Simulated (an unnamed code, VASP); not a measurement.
# Te2Mo: VASP beside the unnamed code, part 2 of 2

Wanted: the spread between two codes on one cell, functional and k mesh. The cell is taken from a series of runs on this material, whose earlier steps may have relaxed, scaled, displaced or heated it; both programs get it as it stands.

VASP 6.6.1 and the unnamed code.

So far: Starting point; VASP: G0W0 gap, PBEsol.

**3. The unnamed code: G0W0 gap, PBEsol**

Level of this step: the unnamed code beside VASP: G0W0 on Kohn-Sham DFT, plane waves, PBEsol (unnamed code).

The unnamed code runs on its default PAW (the set named soft_2) files.

The same cell, functional and mesh now go to the unnamed code, which takes its cutoff from its data sets.

input.yaml reads:

```yaml
crystal:
  lattice:
    - [3.4374752561, 0.0, 0.0]
    - [-1.7187376281, 2.9769408967, 0.0]
    - [0.0, 0.0, 57.1]
  atoms:
    - { symbol: Mo, position: [0.3333333333, 0.6666666667, 0.3832689215] }
    - { symbol: Te, position: [0.6666666667, 0.3333333333, 0.4151172609] }
    - { symbol: Te, position: [0.6666666667, 0.3333333333, 0.3514869181] }
    - { symbol: Mo, position: [0.6666666667, 0.3333333333, 0.5] }
    - { symbol: Te, position: [0.3333333333, 0.6666666667, 0.5317733712] }
    - { symbol: Te, position: [0.3333333333, 0.6666666667, 0.4682266288] }
    - { symbol: Mo, position: [0.3333333333, 0.6666666667, 0.6167310785] }
    - { symbol: Te, position: [0.6666666667, 0.3333333333, 0.6485130819] }
    - { symbol: Te, position: [0.6666666667, 0.3333333333, 0.5848827391] }
  periodic: [true, true, false]
kpoints:
  mp_grid: { grid: [9, 9, 1] }
hamiltonian:
  xc: pbesol
scf:
  occupations: { method: fixed }
gw:
  n_empty_bands: 310
  ecut_chi: 38
  qp_bands: [v3, c3]
  qp_kpoints: band_edges
  screening: { model: contour_deformation }
```

Command:

```
$ dft run input.yaml --threads 3 --pin off --max-ram 92160MiB --backend cuda --events-out ev --progress --plain --runs-dir out --devices 1 --max-vram 13GiB
```

Numbers of over 12 decimals in the logs are rounded to 6 here.

The log of the run:

```text
GPUs: using 1 of 1 available (devices: 1).
Engine: dft, x86_64-unknown-linux-gnu
Pseudopotentials: kind: paw
Pseudopotential: Mo, paw, valence charge 14, recommended cutoff 420 eV (normal), Mo.paw
Pseudopotential: Te, paw, valence charge 16, recommended cutoff 420 eV (normal), Te.paw
Functional definition: PBEsol
  exchange = pbesol_x
  correlation = pbesol_c
device memory: the entry about to start is reckoned to put 5.5 GiB on a device that reports 32.5 GiB free (of which the cap on the GPU budget leaves the run 13.0 GiB)
GPU FFT provider: cuFFT
GPU libraries: cuBLAS 13.8.2, cuFFT 12.4.0, cuSOLVER 12.3.4
Crystal: 9 atoms, lattice volume = 584.313 Å³
Basis set: ecut = 420 eV, 11351 PW (Γ)
Bands: 83, of which v1, the nominal top of the filled ones, is band 69 counted from 1 (68 counted from 0)
Symmetry: 12 space group operations
Space group: P-6m2 (ITA 187), of the structure as read, at distance tolerance 8.4e-5 Å
k-points: 12 of 81 (time reversal used)
Non-local potential: Mo, projectors of the file, l = 0: 3, l = 1: 2, l = 2: 2, l = 3: 1
Non-local potential: Te, projectors of the file, l = 0: 2, l = 1: 2, l = 2: 2, l = 3: 2
PAW form: soft (Blöchl's): semilocal exchange-correlation on the pseudo side does not see the compensation charge
PAW frozen core: Mo, regenerated for the run's functional, and the local potential with it (the file was generated under x = pbe(κ = 0.804, μ = 0.219515), c = pbe(β = 0.066725))
PAW frozen core: Te, regenerated for the run's functional, and the local potential with it (the file was generated under x = pbe(κ = 0.804, μ = 0.219515), c = pbe(β = 0.066725))
PAW one-centre angular grid: Mo, 590 points (default); XC on 64 Gauss nodes
PAW one-centre angular grid: Te, 590 points (default); XC on 64 Gauss nodes
Initial density: superposition of atomic densities (neutral atoms: chi_scale 0, normalization atom), corrected by the library's trained network
Initial wavefunctions: pseudopotential atomic-orbital guess
GPU buffer pool allocated for 221184 grid points (all kernels)
GPU transforms: local potential and band sums: pruned to the plane-wave sphere, on 24×24×384
Functional: x = pbesol(κ = 0.804, μ = 0.123457), c = pbesol(β = 0.046)
SCF iter   1: F=—  HF=-56103.864624 eV  |F-HF|=—  |Δ(HF+E_count)|=         —  Δρ=3.74e-3  dr2=1.72e-1  ethr=1.77e-3  ⟨swp⟩=7.6  Hψ=4573  notcnv=0  defer=136
preconditioner: auto → Resta (q_TF=auto, 2.145 Å⁻¹)  ε∞=3.3  [insulator: Δε(μ)=0.606 eV  Ē_g=7.485 eV  n_scr=80 (ndim 8)  ℏωp=11.3 eV  f_vac=0.636  ε∞_Penn≈3.3  vacuum switching on, ρ_ref=4.1e-3 e/Å³]
SCF iter   2: F=—  HF=-56103.875151 eV  |F-HF|=—  |Δ(HF+E_count)|=   1.05e-2  Δρ=2.72e-3  dr2=3.57e-1  ethr=1.25e-4  ⟨swp⟩=4.3  Hψ=1863  notcnv=0  defer=144
SCF iter   3: F=—  HF=-56103.853293 eV  |F-HF|=—  |Δ(HF+E_count)|=   2.19e-2  Δρ=1.39e-3  dr2=2.15e-2  ethr=1.25e-4  ⟨swp⟩=3.8  Hψ=1405  notcnv=0  defer=144
SCF iter   4: F=—  HF=-56103.855892 eV  |F-HF|=—  |Δ(HF+E_count)|=   2.60e-3  Δρ=1.06e-3  dr2=2.19e-2  ethr=1.56e-5  ⟨swp⟩=3.9  Hψ=1674  notcnv=0  defer=144
SCF iter   5: F=—  HF=-56103.854202 eV  |F-HF|=—  |Δ(HF+E_count)|=   1.69e-3  Δρ=2.13e-4  dr2=1.90e-4  ethr=1.56e-5  ⟨swp⟩=3.0  Hψ=1279  notcnv=0  defer=144
SCF iter   6: F=—  HF=-56103.854222 eV  |F-HF|=—  |Δ(HF+E_count)|=   1.98e-5  Δρ=1.11e-4  dr2=2.40e-4  ethr=1.37e-7  ⟨swp⟩=4.0  Hψ=2340  notcnv=0  defer=142
SCF iter   7: F=—  HF=-56103.854206 eV  |F-HF|=—  |Δ(HF+E_count)|=   1.65e-5  Δρ=5.94e-5  dr2=5.56e-5  ethr=1.37e-7  ⟨swp⟩=2.8  Hψ=1287  notcnv=0  defer=142
SCF iter   8: F=—  HF=-56103.854199 eV  |F-HF|=—  |Δ(HF+E_count)|=   6.37e-6  Δρ=2.34e-5  dr2=3.79e-6  ethr=4.03e-8  ⟨swp⟩=2.8  Hψ=1400  notcnv=0  defer=134
SCF iter   9: F=—  HF=-56103.854202 eV  |F-HF|=—  |Δ(HF+E_count)|=   2.83e-6  Δρ=6.05e-6  dr2=3.51e-7  ethr=2.75e-9  ⟨swp⟩=3.2  Hψ=2002  notcnv=0  defer=133
SCF iter  10: F=-56103.854202 eV  HF=-56103.854202 eV  |F-HF|=7.20e-9  |Δ(HF+E_count)|=   2.61e-7  Δρ=1.80e-6  dr2=5.27e-8  ethr=7.25e-11  ⟨swp⟩=24.3  Hψ=6360  notcnv=0
SCF 1 converged in 10 iterations: F = -56103.854202 eV  dr2 = 5.27e-8
  greatest PAW one-centre occupation: 0.999 electrons in one spin orbital (limit 2), on the Mo atom at site 3 (counted from 0), in its partial waves of l = 0
device memory: the entry about to start is reckoned to put 6.4 GiB (of the 6.6 GiB reckoned in all, the device holds 0.2 GiB already) on a device that reports 31.4 GiB free (of which the cap on the GPU budget leaves the run 12.8 GiB)
NSCF: frozen V_eff on 12 k-points
the band table was solved once the SCF had ended and its energy, with any forces and stress, was formed, with the checks that follow a solve (5573 applications of the Hamiltonian). They found nothing against the state; the energy, forces and stress were not computed again (output.eigenvalues in the input reference)
[...]
k-point 2: bands = [... 65 lower, -5.8208, -5.7953, -5.5351, -5.4125, -3.2787, -3.1327, -2.9172, -2.6213, ... 10 higher]
  k-point 11: bands = [... 65 lower, -6.6096, -5.0980, -4.9504, -4.7832, -3.6888, -3.5556, -3.5530, -3.5405, ... 10 higher]
  ° read free of the cell's end (the report's vacuum.weakly_bound_levels)
--- G₀W₀: contour deformation, 7 samples at zero and on the imaginary axis and 2 off it, 81 q-points, 310 empty bands' worth ---
  eigenvalues of the whole cell's RPA ε∞ on this k-mesh (on a slab, of 1 + 4πα/V) = 1.3254, 8.0088, 8.0088; static W/v taken at q = 0 is 0.244990
  gw.qp_kpoints: band_edges: 11 of 12 stored k-points solved, in 1 pass; an edge of the gap read off the rows below is read off those points alone
    valence top: of the k-points left out ik 2 came nearest to being solved in a further pass, in band 69 (counted from 1, as in the quasiparticle table): it holds the edge there only if its correction is more favourable than any solved in that band by at least 0.815 eV; those differ by 0.245 eV
    conduction bottom: of the k-points left out ik 2 came nearest to being solved in a further pass, in band 70 (counted from 1, as in the quasiparticle table): it holds the edge there only if its correction is more favourable than any solved in that band by at least 0.617 eV; those differ by 0.241 eV
    ik  band        ε_KS         Σx   Σc(E_QP)       V_xc       Z   E_QP_lin       E_QP  E_QP is
     0    67     -5.6306   -19.9598     1.3749   -19.2585  0.7311    -4.9658    -4.9570  root
     0    68     -4.5823   -17.4112     1.0450   -16.8230  0.7559    -4.1287    -4.1255  root
     0    69     -4.5799   -18.4991     0.7744   -18.3335  0.7421    -3.9763    -3.9712  root
     0    70     -1.6298   -12.7180    -3.4727   -17.0530  0.7361    -0.7440    -0.7676  root
     0    71     -1.6298   -12.7180    -3.4727   -17.0530  0.7361    -0.7440    -0.7676  root
     0    72     -1.5639   -12.7126    -3.5182   -17.0827  0.7303    -0.6883    -0.7119  root
     1    67     -5.6019   -17.9692     1.4408   -16.9510  0.7338    -5.1833    -5.1794  root
     1    68     -4.7783   -18.2931     0.9342   -17.9243  0.7442    -4.2176    -4.2128  root
     1    69     -4.6225   -17.1605     1.1344   -16.4455  0.7614    -4.2058    -4.2031  root
     1    70     -2.2123   -12.9951    -3.5020   -17.3565  0.7326    -1.3286    -1.3529  root
     1    71     -2.1976   -13.0587    -3.4725   -17.4293  0.7416    -1.2710    -1.2995  root
     1    72     -2.1213   -12.6868    -3.5353   -17.0677  0.7233    -1.2484    -1.2757  root
     3    67     -5.4937   -17.8859     1.5246   -16.8010  0.7386    -5.0586    -5.0540  root
     3    68     -5.3686   -18.1292     1.4348   -17.1623  0.7349    -4.9053    -4.9006  root
     3    69     -5.2901   -18.3028     1.3523   -17.4584  0.7373    -4.7872    -4.7821  root
     3    70     -3.5205   -14.1387    -3.4435   -18.4880  0.7294    -2.5856    -2.6148  root
     3    71     -3.3250   -13.9385    -3.5510   -18.3903  0.7247    -2.3909    -2.4241  root
     3    72     -3.1267   -14.5491    -3.3355   -18.8046  0.7264    -2.1749    -2.2067  root
     4    67     -5.2526   -16.6661     1.4432   -15.5516  0.7556    -4.9261    -4.9238  root
     4    68     -5.0402   -16.9197     1.3455   -15.9392  0.7530    -4.6779    -4.6753  root
     4    69     -4.8785   -17.1603     1.2492   -16.3295  0.7567    -4.4630    -4.4600  root
     4    70     -3.2659   -16.0733    -3.6008   -20.7166  0.7130    -2.1779    -2.2234  root
     4    71     -3.2240   -14.5935    -3.8002   -19.3408  0.7174    -2.2390    -2.2769  root
     4    72     -3.2114   -15.9183    -3.6057   -20.5575  0.7103    -2.1297    -2.1778  root
[...]
10    71     -3.4361   -13.5417    -3.2840   -17.6845  0.7397    -2.5535    -2.5772  root
    10    72     -3.3012   -14.4791    -3.5165   -18.9271  0.7234    -2.3349    -2.3697  root
    11    67     -5.0980   -17.5778     0.7845   -17.3217  0.7257    -4.5745    -4.5696  root
    11    68     -4.9504   -17.8139     0.6824   -17.6873  0.7231    -4.3998    -4.3946  root
    11    69     -4.7832   -18.2280     0.5853   -18.2694  0.7255    -4.1620    -4.1565  root
    11    70     -3.6888   -12.8765    -3.1065   -16.7843  0.7494    -2.8705    -2.8875  root
    11    71     -3.5556   -15.4348    -3.4558   -19.8781  0.7238    -2.5336    -2.5681  root
    11    72     -3.5530   -15.3842    -3.4843   -19.8575  0.7172    -2.5265    -2.5640  root
```

Wall time 1.7 min (1 × NVIDIA H100 80GB HBM3 (shared by up to 6 runs) with 3 threads of AMD EPYC 7R13 (Zen 3), shared host); peak memory 2.5 GiB.

In the SCF lines HF is the Harris–Foulkes energy and dr2 the Hartree energy of the density residual, in eV; the loop may stop once dr2 is under the threshold and the program's other checks hold. Hψ counts applications of the Hamiltonian.

**4. Side by side**

Known differences besides the potentials themselves: fixed occupations in the unnamed code, narrow Gaussian smearing in VASP; the unnamed code cuts the interaction across the vacuum, VASP repeats the sheet without a dipole correction; the data sets hold 138 valence electrons in the unnamed code (on its default PAW (the set named soft_2) files) and 78 in VASP; the cutoff is 420 eV in the unnamed code and 370 eV in VASP; the unnamed code makes its cores anew for this functional, VASP keeps those of its PBE data sets; the unnamed code integrates over frequency by contour deformation, VASP on a grid of NOMEGA points; the unnamed code's G0W0 levels solve the quasiparticle equation, VASP's are linearised. Total energies have different zeros and are not compared.

Both answers:

```
                   quantity  unnamed  VASP  difference
  G0W0 gap on the mesh (eV)    0.88  1.10       -0.22
Kohn-Sham gap under it (eV)    0.64  0.63       +0.01
```

VASP's log warns that its frequency grid doesn't suit quasiparticle energies on this mesh. Where the cell holds vacuum, a pressure given here is an average over it and none of the material.

**5. Outcome**

| Quantity | Value |
| --- | --- |
| difference in G0W0 gap on the mesh (G0W0 gap, PBEsol) | -0.22 eV |

**Reading.** The difference in G0W0 gap on the mesh is -0.22 eV (G0W0 gap, PBEsol). The data sets hold unlike numbers of valence electrons (138 in the unnamed code and 78 in VASP), so part of the differences may come from the potentials. What causes the difference of the G0W0 gap, PBEsol pair stays open here. Such differences can come from data sets, numerical settings and the points named under the comparisons, not from the functional's error against experiment.

**A fault in the set-up: too few frequencies**

The run discussed here is shown in an earlier part, not in this one.

The log of VASP's G0W0 run holds a warning that should have been acted on:

```text
 -----------------------------------------------------------------------------
|                                                                             |
|           W    W    AA    RRRRR   N    N  II  N    N   GGGG   !!!           |
|           W    W   A  A   R    R  NN   N  II  NN   N  G    G  !!!           |
|           W    W  A    A  R    R  N N  N  II  N N  N  G       !!!           |
|           W WW W  AAAAAA  RRRRR   N  N N  II  N  N N  G  GGG   !            |
|           WW  WW  A    A  R   R   N   NN  II  N   NN  G    G                |
|           W    W  A    A  R    R  N    N  II  N    N   GGGG   !!!           |
|                                                                             |
|     Automatic setting of frequency mesh for GW failed. Frequency mesh       |
|     properly not suitable for determining QP energies. Consider             |
|     increasing number of kpoints.                                           |
|                                                                             |
 -----------------------------------------------------------------------------
```

With NOMEGA = 64 and the range left to VASP, the grid reaches 137 eV, and near 10 eV its points lie 0.55 eV apart. Its first step, 0.65 eV, is too large beside a starting gap of 0.63 eV. The warning suggests more k points, but the grid itself can be refined on the same mesh. A coarse grid also brings a wide broadening, because the default CSHIFT goes as OMEGAMAX/NOMEGA, and that shifts the quasiparticle levels.

The cure is more frequencies, with the end of the grid's dense part (OMEGAMAX) set by hand. CSHIFT is fixed as well, or the broadening would change with every grid. After a fresh ground state and empty bands, the GW step runs with these changes:

```diff
-NOMEGA = 64
+NOMEGA = 384
+MAXMEM = 1400
+OMEGAMAX = 30
+CSHIFT = 0.2
```

MAXMEM only caps each rank's memory. One finer run alone wouldn't show convergence, so it is part of a series:

| run | NOMEGA | OMEGAMAX (eV) | CSHIFT (eV) | spacing near 10 eV (eV) | grid warning | gap (eV) |
| --- | --- | --- | --- | --- | --- | --- |
| first run | 64 | default | default | 0.55 | yes | 1.101 |
| the same again | 64 | default | default | 0.55 | yes | 1.101 |
| test | 192 | 30 | 0.4 | 0.23 | no | 0.986 |
| test | 192 | 30 | 0.2 | 0.23 | no | 0.958 |
| rerun | 384 | 30 | 0.2 | 0.14 | no | 0.960 |

Doubling the grid from 192 to 384 points moves the gap by 3 meV, and the warning is gone. Halving the broadening from 0.4 to 0.2 eV moves it by 28 meV. That leaves about 0.03 eV of doubt from the frequency integration. Differences are taken before rounding. The first run was on 16 MPI ranks of Intel Xeon 6975P-C (Granite Rapids), shared host. The new runs used another build of VASP 6.6.1, on 32 MPI ranks of AMD EPYC (Zen 3) in a virtual machine, shared host.

The quasiparticle gap on this mesh is 0.96 eV, not 1.10 eV: the first grid put it 0.14 eV (15 %) too high. The GW correction to the starting gap is +0.33 eV in place of +0.47 eV. Anything else that rests on VASP's first quasiparticle levels still carries the first grid's error. Convergence in the bands, the response cutoff and the k mesh is a separate matter, which this test doesn't settle.

Beside the unnamed code, whose run is unchanged:

| quantity (eV) | unnamed code | VASP, first | VASP, rerun | difference, first | difference, rerun |
| --- | --- | --- | --- | --- | --- |
| G0W0 gap | 0.88 | 1.10 | 0.96 | -0.22 | -0.08 |

The two programs' G0W0 gaps were 0.22 eV apart, and now are 0.08 eV apart. Most of the first difference came from VASP's frequency grid.

[Lines on the potential files, build, host, timing and source positions are cut from VASP's logs without a mark.]

[Logs are printed without paths, hosts, clocks, repeated set-up lines and the standing remarks that a program may print on its own settings, such as how far it seeks lower states.]

[Hosts, paths, dates, database ids (printed as entryN), source tags and the programs' standing remarks are cut or masked in the printed files.]

[VASP runs that did not converge can be left out without a line of their own.]
